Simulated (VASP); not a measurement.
# GaAs: structure and properties in VASP, part 2 of 2

What structure and properties does LDA give GaAs, and how near are they to the measured ones? The start is a cell from a database of measured crystal structures.

VASP 6.6.1, plane waves and PAW; the level of theory is named at each step.

So far, gap on the k-mesh (eV): step 2 (full relaxation (LDA)) 0.524; step 3 (second relaxation) 0.524; step 6 (total and projected DOS (LDA)) 0.525; step 7 (vibrations at Γ (LDA)) 0.524; step 8 (independent-particle dielectric function (LDA)) 0.525. The relaxed cell has a = 5.606 Å (conventional setting).

### 9. Bands along the symmetry lines (LDA + SOC)

This step: LDA, spin-orbit coupling; plane waves and PAW (Ga_d, As) (VASP 6.6.1).

The mesh alone shows little of the dispersion and can miss band extrema, so KPOINTS_OPT adds a path through the symmetry points after the self-consistent cycle. Spin-orbit coupling needs spinors and the noncollinear program, where each band holds one electron.

Contents of INCAR:

```
SYSTEM = GaAs
PREC = Accurate
ENCUT = 400
EDIFF = 1E-06
NELM = 100
ISMEAR = 0
SIGMA = 0.05
LREAL = .FALSE.
ALGO = Normal
GGA = CA
LNONCOLLINEAR = .TRUE.
MAGMOM = 0 0 0 0 0 0
NBANDS = 30
GGA_COMPAT = .FALSE.
LASPH = .TRUE.
LSORBIT = .TRUE.
LORBIT = 11
LWAVE = .FALSE.
LCHARG = .FALSE.
KPAR = 2
```

Contents of POSCAR:

```
GaAs
1.0
    0.0000000000      2.8028244386      2.8028244386
    2.8028244386      0.0000000000      2.8028244386
    2.8028244386      2.8028244386      0.0000000000
Ga As
1 1
Direct
    0.0000000000      0.0000000000      0.0000000000
    0.2500000000      0.2500000000      0.2500000000
```

Contents of KPOINTS:

```
Automatic mesh
0
Gamma
6 6 6
0 0 0
```

Contents of KPOINTS_OPT:

```
Line mode
16
Line-mode
Reciprocal
  0.00000000   0.00000000   0.00000000 GAMMA
  0.50000000   0.00000000   0.50000000 X

  0.50000000   0.00000000   0.50000000 X
  0.50000000   0.25000000   0.75000000 W

  0.50000000   0.25000000   0.75000000 W
  0.37500000   0.37500000   0.75000000 K

  0.37500000   0.37500000   0.75000000 K
  0.00000000   0.00000000   0.00000000 GAMMA

  0.00000000   0.00000000   0.00000000 GAMMA
  0.50000000   0.50000000   0.50000000 L

  0.50000000   0.50000000   0.50000000 L
  0.62500000   0.25000000   0.62500000 U

  0.62500000   0.25000000   0.62500000 U
  0.50000000   0.25000000   0.75000000 W

  0.50000000   0.25000000   0.75000000 W
  0.50000000   0.50000000   0.50000000 L

  0.50000000   0.50000000   0.50000000 L
  0.37500000   0.37500000   0.75000000 K

  0.62500000   0.25000000   0.62500000 U
  0.50000000   0.00000000   0.50000000 X
```

PAW data sets: Ga_d and As (LDA family, release 64).

Command:

```bash
> mpirun -np 2 vasp_ncl
```

It took 96 s on 2 MPI ranks of Intel Xeon Platinum 8488C (Sapphire Rapids), shared host; peak memory 0.47 GiB; 3.2 min of CPU time.

LASPH is switched on together with spin-orbit coupling, so the change from the scalar run holds both.

Numbers from this step:

* SCF cycles: 13
* bands: 30
* irreducible k-points: 22
* free energy (TOTEN): -9.633 eV
* Fermi energy: 4.379 eV
* pressure: 0.008295 GPa
* least gap on mesh and path: 0.4083 eV
* least direct gap on mesh and path: 0.4084 eV

On-site spin-orbit energy by atom:

```csv
atom,on-site spin-orbit energy (eV)
Ga1,-0.0126
As2,-0.0251
```

The electronic bands at the labelled points (eV, zero at the valence-band top; v1 is the highest filled band, c1 the lowest empty one):

```csv
point,v4,v3,v2,v1,c1,c2,c3,c4
Γ,0.00,0.00,0.00,0.00,0.41,0.41,3.43,3.43
0.53 of the way,-2.06,-2.06,-1.95,-1.95,1.64,1.64,3.00,3.00
X,-2.94,-2.94,-2.86,-2.86,1.17,1.17,1.42,1.42
0.53 of the way,-3.50,-3.40,-3.34,-3.31,2.43,2.47,2.67,2.74
W,-3.87,-3.75,-3.63,-3.59,4.40,4.53,4.59,4.62
0.53 of the way,-4.09,-4.02,-2.97,-2.95,2.61,2.63,4.51,4.58
K,-4.18,-4.12,-2.47,-2.46,1.71,1.71,4.45,4.51
0.53 of the way,-2.49,-2.44,-0.72,-0.72,2.48,2.54,4.39,4.44
Γ,0.00,0.00,0.00,0.00,0.41,0.41,3.43,3.43
0.47 of the way,-0.87,-0.87,-0.66,-0.66,1.33,1.33,4.33,4.33
L,-1.41,-1.41,-1.20,-1.20,0.82,0.82,4.43,4.43
0.47 of the way,-3.14,-3.09,-1.76,-1.75,2.18,2.20,4.39,4.41
U,-4.18,-4.12,-2.47,-2.46,1.71,1.71,4.45,4.51
0.47 of the way,-4.09,-4.02,-2.97,-2.95,2.61,2.63,4.51,4.58
W,-3.87,-3.75,-3.63,-3.59,4.40,4.53,4.59,4.62
0.53 of the way,-3.37,-3.32,-2.05,-2.02,2.73,2.78,3.93,3.95
L,-1.41,-1.41,-1.20,-1.20,0.82,0.82,4.43,4.43
0.47 of the way,-3.14,-3.09,-1.76,-1.75,2.18,2.20,4.39,4.41
K,-4.18,-4.12,-2.47,-2.46,1.71,1.71,4.45,4.51
jump to U,-4.18,-4.12,-2.47,-2.46,1.71,1.71,4.45,4.51
0.47 of the way,-3.54,-3.50,-2.77,-2.77,1.40,1.41,2.45,2.49
X,-2.94,-2.94,-2.86,-2.86,1.17,1.17,1.42,1.42
```

Of the projections kept (Ga, As), the largest for each band there; the rest of the weight can lie on other orbitals:

```csv
point,v4,v3,v2,v1,c1,c2,c3,c4
Γ,As 0.73,As 0.73,As 0.73,As 0.73,Ga 0.53,Ga 0.53,Ga 0.79,Ga 0.79
X,As 0.62,As 0.62,As 0.60,As 0.60,Ga 0.64,Ga 0.64,Ga 0.63,Ga 0.63
W,As 0.63,As 0.62,As 0.55,As 0.56,As 0.60,As 0.73,As 0.65,As 0.57
K,As 0.60,As 0.58,As 0.61,As 0.61,Ga 0.63,Ga 0.63,As 0.54,As 0.53
Γ,As 0.73,As 0.73,As 0.73,As 0.73,Ga 0.53,Ga 0.53,Ga 0.79,Ga 0.79
L,As 0.65,As 0.65,As 0.65,As 0.65,Ga 0.62,Ga 0.62,Ga 0.68,Ga 0.68
```

The gap moves by -0.12 eV against LDA, which ran on another mesh.

### 10. A semilocal run for the hybrid's start

This step: LDA; plane waves and PAW (Ga_d, As) (VASP 6.6.1).

A hybrid converges badly from random orbitals, so a cheap semilocal run writes a WAVECAR on the same mesh first.

Contents of INCAR:

```
SYSTEM = GaAs
PREC = Accurate
ENCUT = 400
EDIFF = 1E-05
NELM = 100
ISMEAR = 0
SIGMA = 0.05
LREAL = .FALSE.
ALGO = Normal
GGA = CA
NBANDS = 15
LORBIT = 11
LWAVE = .TRUE.
LCHARG = .FALSE.
KPAR = 2
```

POSCAR is that of step 9.

Contents of KPOINTS:

```
Automatic mesh
0
Gamma
4 4 4
0 0 0
```

Command:

```bash
> mpirun -np 2 vasp_std
```

Run time: 2 s. Hardware: 2 MPI ranks; peak memory 0.24 GiB.

A gap read on the k-mesh alone can miss the band edges.

This step gave:

```yaml
scf_cycles: 10
bands: 15
irreducible_k_points: 8
free_energy_toten: -9.449 eV
fermi_energy: 4.400 eV
pressure: 0.5738 GPa
gap_on_the_k_mesh: 0.5061 eV
least_direct_gap_on_the_k_mesh: 0.5061 eV
```

### 11. Band structure (HSE06)

This step: HSE06; plane waves and PAW (Ga_d, As) (VASP 6.6.1).

HSE06 mixes in a quarter of exact exchange at short range, at far higher cost; in semiconductors this cures much of the gap error, while metals seldom gain.

Contents of INCAR:

```
SYSTEM = GaAs
PREC = Accurate
ENCUT = 400
EDIFF = 1E-06
NELM = 100
ISMEAR = 0
SIGMA = 0.05
LREAL = .FALSE.
ALGO = Normal
LHFCALC = .TRUE.
AEXX = 0.25
GGA = PE
HFSCREEN = 0.2
LASPH = .TRUE.
NBANDS = 15
PRECFOCK = Fast
LORBIT = 11
LWAVE = .FALSE.
LCHARG = .FALSE.
KPAR = 2
```

POSCAR is that of step 10.

KPOINTS is that of step 10.

Edit KPOINTS_OPT of step 9 so:

```diff
@@ -1,3 +1,3 @@
 Line mode
-16
+6
 Line-mode
```

The WAVECAR or CHGCAR of an earlier step is read.

Command:

```bash
> mpirun -np 2 vasp_std
```

Run time: 4.1 min. Hardware: 2 MPI ranks; peak memory 0.47 GiB.

The k-mesh is coarse for exact exchange; levels may shift by about 0.1 eV on a finer one. The PAW data sets were made with LDA, a small mismatch for this functional.

This step gave:

```
free energy (TOTEN)               : -9.734 eV
Fermi energy                      : 4.201 eV
least gap on mesh and path        : 1.693 eV
least direct gap on mesh and path : 1.693 eV
```

The electronic bands at the labelled points (eV, zero at the valence-band top; v1 is the highest filled band, c1 the lowest empty one):

```csv
point,v3,v2,v1,c1,c2,c3,c4
Γ,0.00,0.00,0.00,1.69,4.59,4.59,4.59
0.60 of the way,-5.21,-2.26,-2.26,2.40,3.77,8.68,8.68
X,-7.49,-2.99,-2.99,2.07,2.37,11.76,11.76
0.60 of the way,-7.34,-3.63,-3.48,3.70,4.03,8.74,9.00
W,-7.26,-3.93,-3.70,5.51,5.79,6.52,6.91
0.60 of the way,-7.26,-4.22,-2.90,3.38,5.66,8.12,8.46
K,-7.26,-4.29,-2.51,2.67,5.60,9.27,9.33
0.60 of the way,-3.94,-1.95,-0.45,3.53,5.18,5.35,6.63
Γ,0.00,0.00,0.00,1.69,4.59,4.59,4.59
0.60 of the way,-5.33,-0.92,-0.92,2.24,5.60,5.60,7.97
L,-7.33,-1.26,-1.26,1.90,5.50,5.50,8.73
0.40 of the way,-7.21,-2.79,-1.64,3.14,5.30,6.40,9.14
U,-7.26,-4.29,-2.51,2.67,5.60,9.27,9.33
0.40 of the way,-7.26,-4.22,-2.90,3.38,5.66,8.12,8.46
W,-7.26,-3.93,-3.70,5.51,5.79,6.52,6.91
0.60 of the way,-7.18,-3.05,-1.84,3.57,4.97,6.87,9.10
L,-7.33,-1.26,-1.26,1.90,5.50,5.50,8.73
0.60 of the way,-7.12,-3.70,-1.97,3.18,6.13,7.35,8.26
K,-7.26,-4.29,-2.51,2.67,5.60,9.27,9.33
jump to U,-7.26,-4.29,-2.51,2.67,5.60,9.27,9.33
0.40 of the way,-7.40,-3.73,-2.81,2.37,3.72,10.38,10.56
X,-7.49,-2.99,-2.99,2.07,2.37,11.76,11.76
```

Of the projections kept (Ga, As), the largest for each band there; the rest of the weight can lie on other orbitals:

```csv
point,v3,v2,v1,c1,c2,c3,c4
Γ,As 0.73,As 0.73,As 0.73,Ga 0.52,Ga 0.78,Ga 0.78,Ga 0.78
X,Ga 0.72,As 0.61,As 0.61,Ga 0.63,Ga 0.64,Ga 0.57,Ga 0.57
W,Ga 0.74,As 0.63,As 0.57,As 0.72,As 0.54,Ga 0.71,Ga 0.73
K,Ga 0.72,As 0.60,As 0.62,Ga 0.63,As 0.53,Ga 0.55,Ga 0.55
Γ,As 0.73,As 0.73,As 0.73,Ga 0.52,Ga 0.78,Ga 0.78,Ga 0.78
L,Ga 0.61,As 0.65,As 0.65,Ga 0.62,Ga 0.67,Ga 0.67,As 0.53
```

The gap moves by +1.17 eV against LDA, which ran on another mesh.

### 12. Bands along the symmetry lines (TB-mBJ)

This step: TB-mBJ; plane waves and PAW (Ga_d, As) (VASP 6.6.1).

Levels along the symmetry lines show where the bands peak and cross; KPOINTS_OPT computes them in the converged potential. TB-mBJ is a local potential fitted to gaps: it costs far less than a hybrid but gives no energy.

Contents of INCAR:

```
SYSTEM = GaAs
PREC = Accurate
ENCUT = 400
EDIFF = 1E-06
NELM = 150
ISMEAR = 0
SIGMA = 0.05
LREAL = .FALSE.
ALGO = Normal
METAGGA = MBJ
LASPH = .TRUE.
NBANDS = 21
LORBIT = 11
LWAVE = .FALSE.
LCHARG = .FALSE.
KPAR = 2
```

POSCAR is that of step 11.

Contents of KPOINTS:

```
Automatic mesh
0
Gamma
7 7 7
0 0 0
```

Edit KPOINTS_OPT of step 11 so:

```diff
@@ -1,3 +1,3 @@
 Line mode
-6
+16
 Line-mode
```

Command:

```bash
> mpirun -np 2 vasp_std
```

Elapsed: 37 s, on 2 MPI ranks; peak memory 0.33 GiB.

This functional is a potential without an energy, so its energies, forces and stress mean nothing and are not read.

Numbers from this step:

* SCF cycles: 31
* bands: 21
* irreducible k-points: 20
* Fermi energy: 4.647 eV
* least gap on mesh and path: 1.798 eV
* least direct gap on mesh and path: 1.798 eV

The electronic bands at the labelled points (eV, zero at the valence-band top; v1 is the highest filled band, c1 the lowest empty one):

```csv
point,v3,v2,v1,c1,c2,c3,c4
Γ,0.00,0.00,0.00,1.80,4.22,4.22,4.22
0.53 of the way,-4.00,-1.75,-1.75,2.47,3.90,7.42,7.42
X,-6.52,-2.61,-2.61,2.08,2.26,11.14,11.14
0.53 of the way,-6.42,-3.09,-2.97,3.27,3.48,8.66,8.82
W,-6.32,-3.43,-3.22,5.18,5.28,6.17,6.54
0.53 of the way,-6.32,-3.64,-2.63,3.43,5.28,7.39,7.77
K,-6.33,-3.73,-2.20,2.58,5.22,8.66,8.76
0.53 of the way,-3.98,-2.11,-0.56,3.44,5.15,5.18,6.27
Γ,0.00,0.00,0.00,1.80,4.22,4.22,4.22
0.47 of the way,-3.56,-0.59,-0.59,2.39,5.03,5.03,6.43
L,-6.39,-1.11,-1.11,1.88,5.08,5.08,8.66
0.47 of the way,-6.25,-2.71,-1.53,3.06,5.14,6.17,8.42
U,-6.33,-3.73,-2.20,2.58,5.22,8.66,8.76
0.47 of the way,-6.32,-3.64,-2.63,3.43,5.28,7.39,7.77
W,-6.32,-3.43,-3.22,5.18,5.28,6.17,6.54
0.53 of the way,-6.22,-2.93,-1.78,3.60,4.68,6.73,8.41
L,-6.39,-1.11,-1.11,1.88,5.08,5.08,8.66
0.47 of the way,-6.25,-2.71,-1.53,3.06,5.14,6.17,8.42
K,-6.33,-3.73,-2.20,2.58,5.22,8.66,8.76
jump to U,-6.33,-3.73,-2.20,2.58,5.22,8.66,8.76
0.47 of the way,-6.47,-3.15,-2.49,2.28,3.26,10.00,10.06
X,-6.52,-2.61,-2.61,2.08,2.26,11.14,11.14
```

Of the projections kept (Ga, As), the largest for each band there; the rest of the weight can lie on other orbitals:

```csv
point,v3,v2,v1,c1,c2,c3,c4
Γ,As 0.75,As 0.75,As 0.75,Ga 0.51,Ga 0.75,Ga 0.75,Ga 0.75
X,Ga 0.69,As 0.65,As 0.65,Ga 0.60,Ga 0.62,Ga 0.54,Ga 0.54
W,Ga 0.71,As 0.67,As 0.61,As 0.71,As 0.55,Ga 0.67,Ga 0.69
K,Ga 0.69,As 0.64,As 0.66,Ga 0.61,As 0.55,Ga 0.51,As 0.51
Γ,As 0.75,As 0.75,As 0.75,Ga 0.51,Ga 0.75,Ga 0.75,Ga 0.75
L,Ga 0.58,As 0.69,As 0.69,Ga 0.61,Ga 0.64,Ga 0.64,As 0.57
```

The gap moves by +1.27 eV against LDA.

### 13. What came out

| Item | Value |
| --- | --- |
| relaxed volume | 22.02 Å³/atom |
| relaxed conventional cell a, b, c | 5.606, 5.606, 5.606 Å |
| space group after relaxing, within 0.02 Å | F-43m (No. 216) |
| band gap | 0.523 eV, direct |
| gap among the points of the DOS mesh alone, an upper bound | 0.525 eV |
| highest zone-centre mode | 270 cm⁻¹ |
| strongest peak of ε2, mean over directions | 4.17 eV |
| band gap (LDA + SOC) | 0.408 eV, direct |
| band gap (HSE06) | 1.69 eV, direct |
| band gap (TB-mBJ) | 1.80 eV, direct |

**Reading.** With LDA, GaAs relaxes to 22.02 Å³/atom in space group F-43m (held by the symmetry of the run) and has a direct gap of 0.523 eV (1.69 eV with HSE06). Against the listed cell the volume lies -2.5 %. Vibrations at Γ (LDA): The highest mode in this list at Γ, 270.3 cm⁻¹, has its largest share on Ga (52 % of the kinetic energy). Bands along the symmetry lines (LDA + SOC): On this path the gap is direct, 0.41 eV, with the valence top at Γ and the conduction bottom at Γ. Band structure (HSE06): The path shows a direct gap of 1.69 eV (valence top at Γ, conduction bottom at Γ). Bands along the symmetry lines (TB-mBJ): On this path the gap is direct, 1.80 eV, with the valence top at Γ and the conduction bottom at Γ. The other levels ran on the cell relaxed with LDA, and without spin-orbit coupling unless named. The gaps belong to a cell whose volume lies -2.5 % from the listed one, and gaps move with volume, which bears on their distance from experiment. LASPH was switched on together with spin-orbit coupling, so shifts put down to the coupling hold both changes. Spin-orbit coupling moves the gap of LDA by -0.12 eV and its direct gap by -0.12 eV; the levels run without it lack a shift of about this size, which bears on their distance from experiment. Semilocal functionals usually underestimate gaps. Modes at Γ alone can't show that the crystal is stable at other wave vectors, and the LO-TO splitting is not included. No search among competing phases was made, and a listed structure need not be the one stable at ambient conditions. All values are for a static lattice at zero temperature.

Computed beside measured:

```
                  quantity  measured              LDA  LDA, spin-orbit coupling            HSE06           TB-mBJ
    lattice constant a (Å)     5.653   5.606 (-0.8 %)                         -                -                -
band gap (direct gap) (eV)     1.412  0.52 (-0.89 eV)           0.41 (-1.00 eV)  1.69 (+0.28 eV)  1.80 (+0.39 eV)
```

Cost of the run behind each band gap, in core time: LDA 44 s, LDA, spin-orbit coupling 3.2 min, HSE06 8.2 min, TB-mBJ 74 s.

Measured values from pmc:9457441 (2022) and arxiv:0805.2212 (2008).

**Verdict.** The lattice constant a is off by -0.8 %: fair agreement. For the band gap, of the levels listed nearest comes HSE06 (+0.28 eV, fair agreement) and farthest LDA, spin-orbit coupling (-1.00 eV, a clear miss). Zero-point and thermal motion shift the measured gap. The grades are ours: good and fair within 0.7 and 1.5 % for the lattice constant a. For lattice constants the calculation has a static lattice, without zero-point motion or thermal expansion.

[Lines on the potential files, build, host, timing and source positions are cut from VASP's logs without a mark.]

[Logs are printed without paths, hosts, clocks, repeated set-up lines and the standing remarks that a program may print on its own settings, such as how far it seeks lower states.]

[Hosts, paths, dates, database ids (printed as entryN), source tags and the programs' standing remarks are cut or masked in the printed files.]

[A measured line is paired with the nearest computed mode of its activity, which favours agreement.]
